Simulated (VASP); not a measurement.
# How U changes Yb, part 3 of 3

Wanted: how far the results for Yb hang on the Hubbard correction. The start is a cell from a database of measured crystal structures.

VASP 6.6.1, plane waves and PAW; the level of theory is named at each step.

Still holding for the runs below: The k-mesh is coarse for a metal. DFT+U on an f shell has many metastable occupations, and no search among them was made.

So far. Step 7 (Series over U, start order AFM, U 4 (run 2)): The run ends at a pressure of -1.50 GPa.

## (8) Series over U, start order fm, U 5

This step: PBE, DFT+U (Yb f 5 eV), spin-polarised from a ferromagnetic start; plane waves and PAW (Yb) (VASP 6.6.1).

Input file INCAR:

```
SYSTEM = Yb
PREC = Accurate
ENCUT = 420
EDIFF = 1E-06
NELM = 150
ISMEAR = 0
SIGMA = 0.05
LREAL = .FALSE.
ALGO = Normal
GGA = PE
NBANDS = 35
ISPIN = 2
MAGMOM = 1 1
LDAU = .TRUE.
LDAUTYPE = 2
LDAUL = 3
LDAUU = 5
LDAUJ = 0
LDAUPRINT = 1
LASPH = .TRUE.
LMAXMIX = 6
AMIX = 0.2
BMIX = 1E-04
AMIX_MAG = 0.8
BMIX_MAG = 1E-04
LORBIT = 11
LWAVE = .FALSE.
LCHARG = .FALSE.
NEDOS = 1200
```

Input file POSCAR:

```
Yb
1.0
    0.0000000000      5.4862000000      5.4862000000
    2.7431000000      0.0000000000      2.7431000000
    2.7431000000      2.7431000000      0.0000000000
Yb
2
Direct
    0.0000000000      0.0000000000      0.0000000000
    0.5000000000      0.0000000000      0.0000000000
```

Input file KPOINTS:

```
Automatic mesh
0
Gamma
5 5 5
0 0 0
```

Potentials, in the order of the species: Yb (PBE family, release 64).

Run with:

```console
$ mpirun -np 1 vasp_std
```

The program printed:

```text
[... set-up lines as in an earlier step ...]
 entering main loop
       N       E                     dE             d eps       ncg     rms          rms(c)
DAV:   1     0.317610860291E+03    0.31761E+03   -0.13934E+04  3954   0.779E+03
DAV:   2     0.597548443575E+02   -0.25786E+03   -0.23884E+03  3520   0.817E+02
DAV:   3     0.492513635255E+01   -0.54830E+02   -0.53651E+02  3569   0.172E+02
DAV:   4    -0.471747078229E+01   -0.96426E+01   -0.94935E+01  5095   0.641E+01
[...]
DAV:  18    -0.580385346665E+01   -0.72884E-05   -0.16317E-05  4000   0.458E-02    0.222E-01
DAV:  19    -0.580385468146E+01   -0.12148E-05   -0.87872E-06  3424   0.331E-02    0.114E-01
DAV:  20    -0.580385535141E+01   -0.66995E-06   -0.42233E-06  3160   0.294E-02
   1 F= -.58038554E+01 E0= -.58025085E+01  d E =-.269374E-02  mag=     0.0064
```

It took 3.5 min on 1 MPI rank of AMD EPYC 7R43, shared host; peak memory 0.23 GiB.

From OUTCAR (step 8):

```text
  Total       -0.3773575     -0.3773575     -0.3773575      0.0693799     -0.0693799      0.0693799
  in kB       -7.3228259     -7.3228259     -7.3228259      1.3463545     -1.3463545      1.3463545
  external PRESSURE =      -7.3228259 kB  Pullay stress =       0.0000000 kB

  FREE ENERGIE OF THE ION-ELECTRON SYSTEM (eV)
  ---------------------------------------------------
  free  energy   TOTEN  =        -5.8038553514 eV

  energy  without entropy=       -5.8011616108  energy(sigma->0) =       -5.80250848

 magnetization (x)
# of ion       s       p       d       f       tot
--------------------------------------------------
    1       -0.000   0.000   0.000  -0.000   0.001
    2       -0.000   0.000   0.000  -0.000   0.001
--------------------------------------------------
tot         -0.000   0.001   0.001  -0.000   0.001

[... 3 parts as in an earlier step ...]

[... 1 further part left out ...]
[key lines of the parts left out:]
E-fermi :   1.1908
```

Energy at zero smearing: -5.80251 eV.

The run ends at a pressure of -0.73 GPa.

## (9) Series over U, start order AFM, U 5

This step: PBE, DFT+U (Yb f 5 eV), spin-polarised from an antiferromagnetic start; plane waves and PAW (Yb) (VASP 6.6.1).

INCAR: that of step 8 with these lines changed.

```diff
@@ -12,3 +12,3 @@
 ISPIN = 2
-MAGMOM = 1 1
+MAGMOM = 1 -1
 LDAU = .TRUE.
```

POSCAR is that of step 8.

KPOINTS is that of step 8.

Run with:

```console
$ mpirun -np 1 vasp_std
```

The program printed:

```text
[... set-up lines as in an earlier step ...]
 entering main loop
       N       E                     dE             d eps       ncg     rms          rms(c)
DAV:   1     0.317229003226E+03    0.31723E+03   -0.13766E+04  3930   0.779E+03
DAV:   2     0.602937210242E+02   -0.25694E+03   -0.23726E+03  3444   0.824E+02
DAV:   3     0.545692289795E+01   -0.54837E+02   -0.53709E+02  3496   0.175E+02
DAV:   4    -0.456833342207E+01   -0.10025E+02   -0.98969E+01  5088   0.701E+01
[...]
DAV:  18    -0.580385311857E+01   -0.96315E-05   -0.52675E-05  4528   0.655E-02    0.530E-01
DAV:  19    -0.580385753854E+01   -0.44200E-05   -0.58173E-06  3696   0.693E-02    0.324E-01
DAV:  20    -0.580385787185E+01   -0.33331E-06   -0.20546E-06  2552   0.284E-02
   1 F= -.58038579E+01 E0= -.58025092E+01  d E =-.269740E-02  mag=    -0.0000
```

Run time: 4.1 min. Hardware: 1 MPI rank; peak memory 0.24 GiB.

Parts of OUTCAR (step 9):

```text
  Total       -0.3413453     -0.3413453     -0.3413453      0.0688770     -0.0688770      0.0688770
  in kB       -6.6239885     -6.6239885     -6.6239885      1.3365946     -1.3365946      1.3365946
  external PRESSURE =      -6.6239885 kB  Pullay stress =       0.0000000 kB

  FREE ENERGIE OF THE ION-ELECTRON SYSTEM (eV)
  ---------------------------------------------------
  free  energy   TOTEN  =        -5.8038578719 eV

  energy  without entropy=       -5.8011604690  energy(sigma->0) =       -5.80250917

[... 4 parts as in an earlier step ...]

[... 1 further part left out ...]
[key lines of the parts left out:]
E-fermi :   1.1909
```

Energy at zero smearing: -5.80251 eV.

The run ends at a pressure of -0.66 GPa.

## (10) Series over U, start order fm, U 8

This step: PBE, DFT+U (Yb f 8 eV), spin-polarised from a ferromagnetic start; plane waves and PAW (Yb) (VASP 6.6.1).

INCAR: that of step 9 with these lines changed.

```diff
@@ -12,3 +12,3 @@
 ISPIN = 2
-MAGMOM = 1 -1
+MAGMOM = 1 1
 LDAU = .TRUE.
@@ -16,3 +16,3 @@
 LDAUL = 3
-LDAUU = 5
+LDAUU = 8
 LDAUJ = 0
```

POSCAR is that of step 9.

KPOINTS is that of step 9.

Run with:

```console
$ mpirun -np 1 vasp_std
```

The program printed:

```text
[... set-up lines as in an earlier step ...]
 entering main loop
       N       E                     dE             d eps       ncg     rms          rms(c)
DAV:   1     0.326100617195E+03    0.32610E+03   -0.13915E+04  3912   0.800E+03
DAV:   2     0.640259510614E+02   -0.26207E+03   -0.24186E+03  3634   0.854E+02
DAV:   3     0.536481811993E+01   -0.58661E+02   -0.57327E+02  3519   0.178E+02
DAV:   4    -0.443350394317E+01   -0.97983E+01   -0.96656E+01  5127   0.665E+01
[...]
DAV:  23    -0.532695112217E+01    0.31827E-04   -0.10193E-04  4688   0.166E-01    0.944E-01
DAV:  24    -0.532694819871E+01    0.29235E-05   -0.21963E-05  4853   0.526E-02    0.288E-01
DAV:  25    -0.532694802646E+01    0.17226E-06   -0.52882E-06  3405   0.352E-02
   1 F= -.53269480E+01 E0= -.53254950E+01  d E =-.290610E-02  mag=    -0.0028
```

Elapsed: 4.7 min, on 1 MPI rank; peak memory 0.24 GiB.

OUTCAR, selected parts (step 10):

```text
  Total       -0.2021332     -0.2021332     -0.2021332      0.0747166     -0.0747166      0.0747166
  in kB       -3.9225040     -3.9225040     -3.9225040      1.4499165     -1.4499165      1.4499165
  external PRESSURE =      -3.9225040 kB  Pullay stress =       0.0000000 kB

 POSITION                                       TOTAL-FORCE (eV/Angst)
 -----------------------------------------------------------------------------------
      0.00000      0.00000      0.00000        -0.000000     -0.000000     -0.000000
      0.00000      2.74310      2.74310         0.000000      0.000000      0.000000
 -----------------------------------------------------------------------------------
    total drift:                                0.000000      0.000000      0.000000

  FREE ENERGIE OF THE ION-ELECTRON SYSTEM (eV)
  ---------------------------------------------------
  free  energy   TOTEN  =        -5.3269480265 eV

  energy  without entropy=       -5.3240419223  energy(sigma->0) =       -5.32549497

 magnetization (x)
# of ion       s       p       d       f       tot
--------------------------------------------------
    1        0.000  -0.000  -0.000   0.000  -0.000
    2        0.000  -0.000  -0.000   0.000  -0.000
--------------------------------------------------
tot          0.000  -0.000  -0.000   0.000  -0.000

[... 2 parts as in an earlier step ...]

[... 1 further part left out ...]
[key lines of the parts left out:]
E-fermi :   1.2021
```

The density of states holds every band computed, so its fall toward the upper end of the range is no gap.

Energy at zero smearing: -5.32549 eV.

## (11) Series over U, start order AFM, U 8

This step: PBE, DFT+U (Yb f 8 eV), spin-polarised from an antiferromagnetic start; plane waves and PAW (Yb) (VASP 6.6.1).

INCAR: that of step 10 with these lines changed.

```diff
@@ -12,3 +12,3 @@
 ISPIN = 2
-MAGMOM = 1 1
+MAGMOM = 1 -1
 LDAU = .TRUE.
```

POSCAR is that of step 10.

KPOINTS is that of step 10.

Run with:

```console
$ mpirun -np 1 vasp_std
```

The program printed:

```text
[... set-up lines as in an earlier step ...]
 entering main loop
       N       E                     dE             d eps       ncg     rms          rms(c)
DAV:   1     0.322178502804E+03    0.32218E+03   -0.13769E+04  3946   0.799E+03
DAV:   2     0.648529212415E+02   -0.25733E+03   -0.23816E+03  3439   0.854E+02
DAV:   3     0.547051218436E+01   -0.59382E+02   -0.58238E+02  3486   0.179E+02
DAV:   4    -0.352945040711E+01   -0.90000E+01   -0.88706E+01  4715   0.704E+01
[...]
DAV:  19    -0.532694776557E+01    0.14414E-04   -0.33072E-05  4944   0.222E-01    0.625E-01
DAV:  20    -0.532695001625E+01   -0.22507E-05   -0.34806E-05  4480   0.677E-02    0.229E-01
DAV:  21    -0.532695036383E+01   -0.34758E-06   -0.43063E-06  2680   0.300E-02
   1 F= -.53269504E+01 E0= -.53254971E+01  d E =-.290659E-02  mag=     0.0000
```

Wall time 4 min (1 MPI rank); peak memory 0.23 GiB.

From OUTCAR (step 11):

```text
  Total       -0.1536018     -0.1536018     -0.1536018      0.0754305     -0.0754305      0.0754305
  in kB       -2.9807255     -2.9807255     -2.9807255      1.4637693     -1.4637693      1.4637693
  external PRESSURE =      -2.9807255 kB  Pullay stress =       0.0000000 kB

  FREE ENERGIE OF THE ION-ELECTRON SYSTEM (eV)
  ---------------------------------------------------
  free  energy   TOTEN  =        -5.3269503638 eV

  energy  without entropy=       -5.3240437722  energy(sigma->0) =       -5.32549707

 magnetization (x)
# of ion       s       p       d       f       tot
--------------------------------------------------
    1       -0.000   0.000  -0.000   0.000   0.000
    2        0.000  -0.000   0.000  -0.000  -0.000
--------------------------------------------------
tot          0.000   0.000   0.000   0.000   0.000

[... 3 parts as in an earlier step ...]

[... 1 further part left out ...]
[key lines of the parts left out:]
E-fermi :   1.2022
```

Energy at zero smearing: -5.32550 eV.

The run ends at a pressure of -0.30 GPa.

## (12) Summary

This step: DFT+U series, PBE; plane waves and PAW (VASP 6.6.1).

Derived from the runs above.

Energies at different U are not comparable. U series, by row:

```
U (eV)  J (eV)  LDAUTYPE  start  energy (eV/atom)  mean moment (μB)  gap on the mesh (eV)  pressure (GPa)
     0       0         -     fm            -3.511                 0                     0           -1.89
     0       0         -    afm            -3.511             0.002                     0          -7.727
     4       0         2     fm            -2.996                 0                     0          -1.215
     4       0         2    afm            -2.996                 0                     0          -1.559
     4     0.5         4     fm            -3.048                 0                     0          -1.866
     4     0.5         4    afm            -3.048                 0                     0          -1.504
     5       0         2     fm            -2.901             0.001                     0         -0.7323
     5       0         2    afm            -2.901                 0                     0         -0.6624
     8       0         2     fm            -2.663                 0                     0         -0.3922
     8       0         2    afm            -2.663                 0                     0         -0.2981
```

## (13) Summary of results

| Property | Result |
| --- | --- |
| U = 0 eV, J = 0 eV, fm start | mean size of the moments 0.00 μB |
| U = 0 eV, J = 0 eV, afm start | mean size of the moments 0.00 μB |
| U = 4 eV, J = 0 eV, fm start | mean size of the moments 0.00 μB |
| U = 4 eV, J = 0 eV, afm start | mean size of the moments 0.00 μB |
| U = 4 eV, J = 0.5 eV, fm start | mean size of the moments 0.00 μB |
| U = 4 eV, J = 0.5 eV, afm start | mean size of the moments 0.00 μB |
| U = 5 eV, J = 0 eV, fm start | mean size of the moments 0.00 μB |
| U = 5 eV, J = 0 eV, afm start | mean size of the moments 0.00 μB |
| U = 8 eV, J = 0 eV, fm start | mean size of the moments 0.00 μB |
| U = 8 eV, J = 0 eV, afm start | mean size of the moments 0.00 μB |

**Reading.** In the runs at U = 0, J = 0 eV (afm) and U = 0, J = 0 eV (fm) the charge density had not settled, so their rows mean little. For the ferromagnetic start without J, from U = 0 to 8 eV the mean moment goes from 0.00 to 0.00 μB, the cell stays metallic, and the pressure goes from -1.9 to -0.4 GPa, though two runs that ended in one state differ by 5.8 GPa, so the pressures are that unsure. A jump between neighbouring rows can also mean that the runs ended in different spin or orbital states. U acts inside the PAW spheres, so the same number means something else in a code with other projectors.

## Rerun: the electronic cycle stopped too early

The main run discussed here is shown in an earlier part, not in this one.

The electronic cycle of the single point of Yb at PBE with no LDAUU ended like this:

```text
DAV:  58    -0.702345628817E+01    0.23264E-05   -0.60783E-07  2270   0.348E-02    0.148E+00
DAV:  59    -0.702345737700E+01   -0.10888E-05   -0.15885E-07  1926   0.644E-02    0.148E+00
DAV:  60    -0.702345768514E+01   -0.30815E-06   -0.51535E-06  2527   0.138E-01
```

It met EDIFF = 1e-06 eV while the density's residual, rms(c) in the last column, was still 0.15. EDIFF only tests the change in energy from one step to the next, and that can pause while the density is still moving.

The rerun has a tighter EDIFF. Changes to INCAR:

```diff
-EDIFF = 1E-06
+EDIFF = 1E-09
-NELM = 150
+NELM = 300
+KPAR = 4
```

KPAR shares the k points among the ranks. The runs side by side:

| run | EDIFF (eV) | last rms(c) | pressure (GPa) | wall time |
| --- | --- | --- | --- | --- |
| first run | 1e-06 | 1.5e-01 | -7.73 | 9.4 min |
| the same again | 1e-06 | 1.3e-01 | -7.15 | 2 min |
| test | 1e-08 | 1.4e-03 | -2.96 | 2.7 min |
| rerun | 1e-09 | 5.2e-04 | -3.01 | 2.5 min |

The last two rows agree within 0.05 GPa, so these results are converged in this setting to about that. The first run was on 1 MPI rank of AMD EPYC 7R43 (Zen 3), shared host. The new runs used another build of VASP 6.6.1, on 4 MPI ranks of AMD EPYC (Zen 4) in a virtual machine, shared host.

Other runs of this study shared this setting, and were rerun too:

| run | quantity | first | rerun | wall time, on various hosts |
| --- | --- | --- | --- | --- |
| PBE density-of-states run | pressure (GPa) | -1.89 | -3.02 | 14 min (1 rank) → 3.4 min (4 ranks) |
| PBE+U single point | pressure (GPa) | -1.87 | -1.44 | 4 min (1 rank) → 2.1 min (2 ranks) |

The pressure goes from -7.73 to -3.01 GPa. The new values replace the first ones. The other numbers above are still those of the first settings.

[Lines on the potential files, build, host, timing and source positions are cut from VASP's logs without a mark.]

[Logs are printed without paths, hosts, clocks, repeated set-up lines and the standing remarks that a program may print on its own settings, such as how far it seeks lower states.]

[Hosts, paths, dates, database ids (printed as entryN), source tags and the programs' standing remarks are cut or masked in the printed files.]

[In band tables of VASP the shares of atoms and orbitals are scaled to a sum of 1 inside the atoms' spheres.]

[Runs that stopped without an error message from VASP are left out.]
